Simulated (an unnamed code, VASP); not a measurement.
# Cross-check of Cu2Ru (Cu-Ru-Cu stack, (111) layers) between VASP and the unnamed code, part 2 of 2

Wanted: the spread between two codes on one cell, functional and k mesh. Of the first pair: The structure shown is the start of the unnamed-code relaxation below; VASP solves that cell, so the two are compared at the walk's first step.

VASP 6.6.1 and the unnamed code.

So far. Step 4 (Differences): The forces differ by 10 meV/Å r.m.s., which is 3.8 % of the r.m.s. force of 0.268 eV/Å (both taken over all components). Where the cell holds vacuum, a pressure given here is an average over it and none of the material. Step 5 (unnamed code: relaxation, PBEsol): This is the run of step 2 again, met here at its other cell.

## Step 6: VASP: single point, PBEsol, relaxed cell, pair 2

Level of this step: PBEsol; plane waves and PAW (Cu, Ru_pv) (VASP).

The same cell, functional, mesh and smearing now go to VASP, with its own data sets.

The input, INCAR:

```
SYSTEM = Cu2Ru
PREC = Accurate
ENCUT = 520
EDIFF = 1E-06
NELM = 120
ISMEAR = 0
SIGMA = 0.1
LREAL = .FALSE.
ALGO = Normal
GGA = PS
NBANDS = 24
LASPH = .TRUE.
LORBIT = 11
LWAVE = .FALSE.
LCHARG = .FALSE.
ISIF = 2
LDIPOL = .TRUE.
IDIPOL = 3
DIPOL = 0.5 0.5 0.236
LVHAR = .TRUE.
GGA_COMPAT = .FALSE.
NELMDL = -8
KPAR = 2
```

The input, POSCAR:

```
Cu2Ru
1.0
    2.5569390839      0.0000000000      0.0000000000
   -1.2784695419      2.2143742026      0.0000000000
    0.0000000000      0.0000000000     32.5290788497
Cu Ru
2 1
Direct
    0.0000000000      0.0000000000      0.1698916049
    0.6666666667      0.3333333333      0.3024408602
    0.3333333333      0.6666666667      0.2361662325
```

The input, KPOINTS:

```
Automatic mesh
0
Gamma
12 12 1
0 0 0
```

Potentials, in the order of the species: Cu and Ru_pv (PBE family, release 64).

Run with:

```
> mpirun -np 2 vasp_std
```

Numbers of over 12 decimals in the logs are rounded to 6 here.

The log of the run:

```text
[banner, memory and clock lines left out]
running    2 mpi-ranks, on    1 nodes
[...]
[... a notice as in an earlier step ...]

 LDA part: xc-table for (Slater+PW92), standard interpolation
 POSCAR, INCAR and KPOINTS ok, starting setup
[...]
entering main loop
       N       E                     dE             d eps       ncg     rms          rms(c)
DAV:   1     0.276243895233E+03    0.27624E+03   -0.17260E+04  1152   0.140E+03
DAV:   2    -0.133008715019E+01   -0.27757E+03   -0.26767E+03   928   0.344E+02
DAV:   3    -0.197867291702E+02   -0.18457E+02   -0.17255E+02  1280   0.111E+02
DAV:   4    -0.204668322875E+02   -0.68010E+00   -0.67250E+00  1032   0.219E+01
[...]
DAV:  25    -0.167692421469E+02   -0.42844E-05   -0.99132E-08   672   0.491E-03    0.278E-04
DAV:  26    -0.167692448719E+02   -0.27250E-05   -0.70866E-08   672   0.172E-03    0.312E-04
DAV:  27    -0.167692451325E+02   -0.26061E-06   -0.12093E-08   824   0.228E-03
   1 F= -.16769245E+02 E0= -.16761192E+02  d E =-.161069E-01
```

OUTCAR, selected parts (step 6):

```text
  Total        0.1220462      0.1220462      0.0771360      0.0000000      0.0000000     -0.0000000
  in kB        1.0616755      1.0616755      0.6710032      0.0000000      0.0000000     -0.0000000
  external PRESSURE =       0.9314514 kB  Pullay stress =       0.0000000 kB

 POSITION                                       TOTAL-FORCE (eV/Angst)
 -----------------------------------------------------------------------------------
      0.00000      0.00000      5.52642         0.000000     -0.000000     -0.023884
      1.27847      0.73812      9.83812        -0.000000      0.000000      0.023884
     -0.00000      1.47625      7.68227         0.000000      0.000000      0.000000
 -----------------------------------------------------------------------------------
    total drift:                               -0.000002      0.000001     -0.000448

  FREE ENERGIE OF THE ION-ELECTRON SYSTEM (eV)
  ---------------------------------------------------
  free  energy   TOTEN  =       -16.7692451325 eV

  energy  without entropy=      -16.7531382720  energy(sigma->0) =      -16.76119170

[... 1 part as in an earlier step ...]

[... 2 further parts left out ...]
[key lines of the parts left out:]
E-fermi :  -2.2462
```

The run ends at a pressure of 0.09 GPa, with forces up to 0.024 eV/Å.

## Step 7: Side by side

What differs besides the data sets and the points named for the pairs above, as far as they apply: the data sets hold 54 valence electrons in the unnamed code (on its PAW soft_1 files) and 36 in VASP. Total energies have different zeros and are not compared.

The largest component of a force difference here is 24 meV/Å. Where the cell holds vacuum, a pressure given here is an average over it and none of the material.

## Step 8: VASP: zone-centre phonons, PBEsol

Second derivatives magnify differences that forces hide, and they need a tight electronic threshold.

Edit INCAR of step 6 so:

```diff
@@ -2,7 +2,7 @@
 PREC = Accurate
-ENCUT = 520
-EDIFF = 1E-06
+ENCUT = 600
+EDIFF = 1E-08
 NELM = 120
-ISMEAR = 0
-SIGMA = 0.1
+ISMEAR = 1
+SIGMA = 0.2
 LREAL = .FALSE.
@@ -20,2 +20,3 @@
 LVHAR = .TRUE.
+IBRION = 8
 GGA_COMPAT = .FALSE.
```

The input, POSCAR:

```
Cu2Ru
1.0
    2.5571890701      0.0000000000      0.0000000000
   -1.2785945350      2.2145906970      0.0000000000
    0.0000000000      0.0000000000     32.5290788497
Cu Ru
2 1
Direct
    0.0000000000      0.0000000000      0.1699285736
    0.6666666667      0.3333333333      0.3024038915
    0.3333333333      0.6666666667      0.2361662325
```

The input, KPOINTS:

```
Automatic mesh
0
Gamma
8 8 1
0 0 0
```

Run with:

```
> mpirun -np 2 vasp_std
```

The log of the run:

```text
[... set-up lines as in an earlier step ...]
 entering main loop
       N       E                     dE             d eps       ncg     rms          rms(c)
DAV:   1     0.317339139150E+03    0.31734E+03   -0.18200E+04   576   0.157E+03
DAV:   2     0.223140042370E+01   -0.31511E+03   -0.30603E+03   488   0.374E+02
DAV:   3    -0.196206390588E+02   -0.21852E+02   -0.20717E+02   712   0.124E+02
DAV:   4    -0.204269010223E+02   -0.80626E+00   -0.79678E+00   560   0.236E+01
[...]
DAV:  31    -0.167051368121E+02   -0.17393E-07   -0.12661E-10   408   0.118E-04    0.143E-05
DAV:  32    -0.167051368295E+02   -0.17394E-07   -0.45439E-11   376   0.107E-04    0.141E-05
DAV:  33    -0.167051368357E+02   -0.62237E-08    0.64265E-12   400   0.104E-04
   1 F= -.16705137E+02 E0= -.16703001E+02  d E =-.640709E-02
 Linear response reoptimize wavefunctions to high precision
DAV:   1    -0.167051368375E+02   -0.17681E-08    0.47118E-11   384   0.973E-05
DAV:   2    -0.167051368376E+02   -0.12369E-09    0.59790E-11   360   0.374E-05
[...]
RMM:  18    -0.595602430269E+00   -0.55368E-07   -0.72329E-08  2132   0.252E-04    0.302E-05
RMM:  19    -0.595602334849E+00    0.95419E-07   -0.53204E-08  1972   0.179E-04    0.530E-05
RMM:  20    -0.595602336516E+00   -0.16664E-08   -0.34078E-08  1829   0.126E-04    0.592E-05
 first order change of Fermi-energy  -0.68596E-03
 force on displaced ion       3 direction 1 :  -2.577   0.000   0.000
 Linear response progress:
  Degree of freedom:   4/  4
       N       E                     dE             d eps       ncg     rms          rms(c)
RMM:   1    -0.250648483511E+01   -0.25065E+01   -0.11138E+01   586   0.865E+01
RMM:   2    -0.111283067507E+01    0.13937E+01   -0.49641E+00   692   0.327E+01    0.262E+00
RMM:   3    -0.312453708984E+01   -0.20117E+01    0.13605E-01   719   0.301E+01    0.103E+01
RMM:   4    -0.852851635109E+00    0.22717E+01   -0.83393E-01   700   0.105E+01    0.143E+00
[...]
RMM:  26    -0.856603369697E+00    0.15832E-06   -0.43787E-09   974   0.350E-05    0.930E-06
RMM:  27    -0.856603332461E+00    0.37236E-07   -0.16093E-08   804   0.324E-05    0.150E-06
RMM:  28    -0.856603340325E+00   -0.78636E-08   -0.24711E-09  1006   0.133E-05    0.652E-07
 first order change of Fermi-energy   0.34924E+00
 force on displaced ion       3 direction 3 :  -0.000  -0.000 -72.674
 Linear response finished
```

OUTCAR, selected parts (step 8):

```text
  Total       -0.0860864     -0.0860864      0.1349918     -0.0000000      0.0000000      0.0000000
  in kB       -0.7487163     -0.7487163      1.1740587     -0.0000000      0.0000000      0.0000000
  external PRESSURE =      -0.1077913 kB  Pullay stress =       0.0000000 kB

 POSITION                                       TOTAL-FORCE (eV/Angst)
 -----------------------------------------------------------------------------------
      0.00000      0.00000      5.52762         0.000000      0.000000     -0.036798
      1.27859      0.73820      9.83692        -0.000000     -0.000000      0.036798
     -0.00000      1.47639      7.68227        -0.000000      0.000000     -0.000000
 -----------------------------------------------------------------------------------
    total drift:                               -0.000002      0.000001     -0.000220

[... 2 further parts left out ...]
```

Energies printed during the response cycles are not total energies of the cell.

## Step 9: unnamed code: zone-centre phonons, PBEsol

The same cell, functional, mesh and smearing now go to the unnamed code, which takes its cutoff from its data sets.

The cell is taken from a series of runs on this material, whose earlier steps may have relaxed, scaled, displaced or heated it; both programs get it as it stands.

The input, input.yaml:

```yaml
crystal:
  lattice:
    - [2.5571890701, 0.0, 0.0]
    - [-1.278594535, 2.214590697, 0.0]
    - [0.0, 0.0, 32.5290788497]
  atoms:
    - { symbol: Cu, position: [0.0, 0.0, 0.1699285736] }
    - { symbol: Ru, position: [0.3333333333, 0.6666666667, 0.2361662325] }
    - { symbol: Cu, position: [0.6666666667, 0.3333333333, 0.3024038915] }
  periodic: [true, true, false]
kpoints:
  mp_grid: { grid: [8, 8, 1] }
hamiltonian:
  xc: pbesol
  pseudopotentials: { kind: paw, paw: { folder: soft_1 }, xc_functional: pbe }
scf:
  occupations: { method: methfessel_paxton, width: 0.2 }
output:
  eigenvalues: true
phonons:
  method: dfpt
  qmesh: [2, 2, 1]
  temperatures: { t_max: 1000, t_step: 50 }
  qpath:
    path:
      - [0.0, 0.0, 0.0]
      - [0.5, 0.0, 0.0]
      - [0.33333333, 0.33333333, 0.0]
      - [0.0, 0.0, 0.0]
    npoints: 10
```

Run with:

```
> dft run input.yaml --threads 8 --pin off --max-ram 20480MiB --backend cpu --events-out ev --progress --plain --runs-dir out
```

The log of the run:

```text
[...]
largest difference from the sums on the solved wave vectors: F 2.89e-2 eV, S 4.63e-5 and C_V 1.29e-5 eV/K
  zero-point energy: 0.062995 eV/cell   skipped modes (ω ≤ 0): 165, of them read as no rigid motion or as one in doubt: 162 (2.097e0 modes/cell left out, lowest -138.89 cm⁻¹)   left out of the sums: 2.33e-1 of the cell's modes: C_V's classical limit lies that fraction below 3 k_B per atom; for a crystal, a wire or a layer, F and S can be off by more, and a phonons.interpolated_qmesh denser along its periods is the remedy for the sampling
[key lines of the parts left out:]
SCF converged after 16 iterations
Free energy (F): -18992.005570 eV
Fermi energy:    -5.366890 eV
```

Run time: 44 s. Hardware: 8 threads of Arm Neoverse V1, shared host; peak memory 1.1 GiB.

## Step 10: Differences

What differs besides the data sets and the points named for the pairs above, as far as they apply: VASP's run holds the zone centre alone; the data sets hold 54 valence electrons in the unnamed code (on its PAW soft_1 files) and 36 in VASP; the cutoff is 420 eV in the unnamed code and 600 eV in VASP. Total energies have different zeros and are not compared.

The two programs side by side:

| quantity | unnamed code | VASP | difference |
| --- | --- | --- | --- |
| frequency 1 of the sorted lists (cm⁻¹) | 0.0 | -440.0 | +440.0 |

That frequency is where the two lists differ most. Here are all the zone-centre modes by rising frequency (cm⁻¹; imaginary ones negative). Three are rigid translations and should lie at zero:

| program | modes |
| --- | --- |
| unnamed code | 0.0, 0.0, 0.0, 77.3, 77.3, 111.6, 111.6, 154.1, 212.6 |
| VASP | -440.0, -0.2, -0.2, 78.7, 78.7, 111.8, 111.8, 154.5, 443.4 |

Not compared: the zone-centre modes one by one (VASP has an acoustic mode far from zero). Where the cell holds vacuum, a pressure given here is an average over it and none of the material.

## Step 11: Other set-ups

Further runs change the set-up of one program: the unnamed code's method, potentials or start, or VASP's data sets, cutoff or form of LDA. The table gives that difference for each run.

| run | frequency 1 of the sorted lists (cm⁻¹) |
| --- | --- |
| as above | 440 |
| VASP with the data sets Cu_sv_GW and Ru_sv and a cutoff of 700 eV | 328 |

## Step 12: What came out

| Item | Value |
| --- | --- |
| r.m.s. force difference (single point, PBEsol, start cell, pair 1) | 3.8 % of the r.m.s. force |
| r.m.s. force difference (single point, PBEsol, relaxed cell, pair 2) | 11 meV/Å |
| difference in frequency 1 of the sorted lists (zone-centre phonons, PBEsol) | 440 cm⁻¹ |

In words: The r.m.s. force difference is 3.8 % of the r.m.s. force (single point, PBEsol, start cell, pair 1), beyond the 3 % picked in this series as the mark of a large difference. The data sets hold unlike numbers of valence electrons (54 in the unnamed code and 36 in VASP), so part of the differences may come from the potentials. Zone-centre phonons, PBEsol, VASP with the data sets Cu_sv_GW and Ru_sv and a cutoff of 700 eV: the difference in frequency 1 of the sorted lists goes from 440 to 328 cm⁻¹. 1 further pair of this series is not shown here. Such differences can come from data sets, numerical settings and the points named under the comparisons, not from the functional's error against experiment.

## Correction: the dipole correction in a response run

The input of VASP's phonon run in step 8 combines linear response (IBRION = 8) with the dipole correction (LDIPOL). VASP doesn't warn of that, but in this version the combination can spoil the modes that move atoms along the normal. The modes show it: a free slab can be moved in any direction at no cost, so three of them must be zero, yet only two lie within 10 cm⁻¹ of zero.

The rerun leaves the dipole correction out. Changes to INCAR:

```diff
-LDIPOL = .TRUE.
-IDIPOL = 3
-DIPOL = 0.5 0.5 0.236
-LVHAR = .TRUE.
```

The runs side by side:

| run | LDIPOL |
| --- | --- |
| first run | on |
| rerun | off |
| finite displacements | on |

The modes in cm⁻¹, with imaginary ones negative and each column sorted, so that a row need not be the same vibration throughout:

| no. | first run | rerun | finite displacements | unnamed code, unchanged |
| --- | --- | --- | --- | --- |
| 1 | -440.0 | -0.3 | -0.1 | 0.0 |
| 2 | -0.2 | -0.3 | -0.1 | 0.0 |
| 3 | -0.2 | -0.2 | -0.1 | 0.0 |
| 4 | 78.7 | 78.7 | 76.9 | 77.3 |
| 5 | 78.7 | 78.7 | 76.9 | 77.3 |
| 6 | 111.8 | 111.7 | 111.2 | 111.6 |
| 7 | 111.8 | 111.7 | 111.2 | 111.6 |
| 8 | 154.5 | 154.6 | 154.2 | 154.1 |
| 9 | 443.4 | 213.4 | 213.5 | 212.6 |

Finite displacements (IBRION = 6) are an independent check, and do work with the dipole correction. Row by row, the rerun and that check differ by at most 1.9 cm⁻¹. Differences are taken before rounding. The first run was on 2 MPI ranks of AMD EPYC 7571, shared host. The new runs used another build of VASP 6.6.1, on 8 MPI ranks of AMD EPYC (Zen 4) in a virtual machine, shared host.

The same test was made on these other runs of the study (modes are numbered from the lowest):

| run | quantity | first | rerun |
| --- | --- | --- | --- |
| PBEsol phonon run, Cu_sv_GW + Ru_sv | mode 1 (cm⁻¹) | -327.8 | -1.3 |
|  | mode 9 (cm⁻¹) | 499.2 | 212.7 |

The run with the data sets Cu_sv_GW and Ru_sv had the dipole correction on too, so the difference in frequency given for it above doesn't measure what the data sets change. Row by row, its rerun and the unnamed code differ by at most 3.2 cm⁻¹.

Row by row, the first run and the rerun differ most at no. 1 (-440.0 against -0.3 cm⁻¹) and no. 9 (443.4 against 213.4 cm⁻¹). Row by row, the rerun and the unnamed code differ by at most 1.5 cm⁻¹. The new values replace the first ones. Whatever else rests on the first run is still printed as it gave it, and may be off too.

[Lines on the potential files, build, host, timing and source positions are cut from VASP's logs without a mark.]

[Logs are printed without paths, hosts, clocks, repeated set-up lines and the standing remarks that a program may print on its own settings, such as how far it seeks lower states.]

[Hosts, paths, dates, database ids (printed as entryN), source tags and the programs' standing remarks are cut or masked in the printed files.]

[VASP runs that did not converge can be left out without a line of their own.]
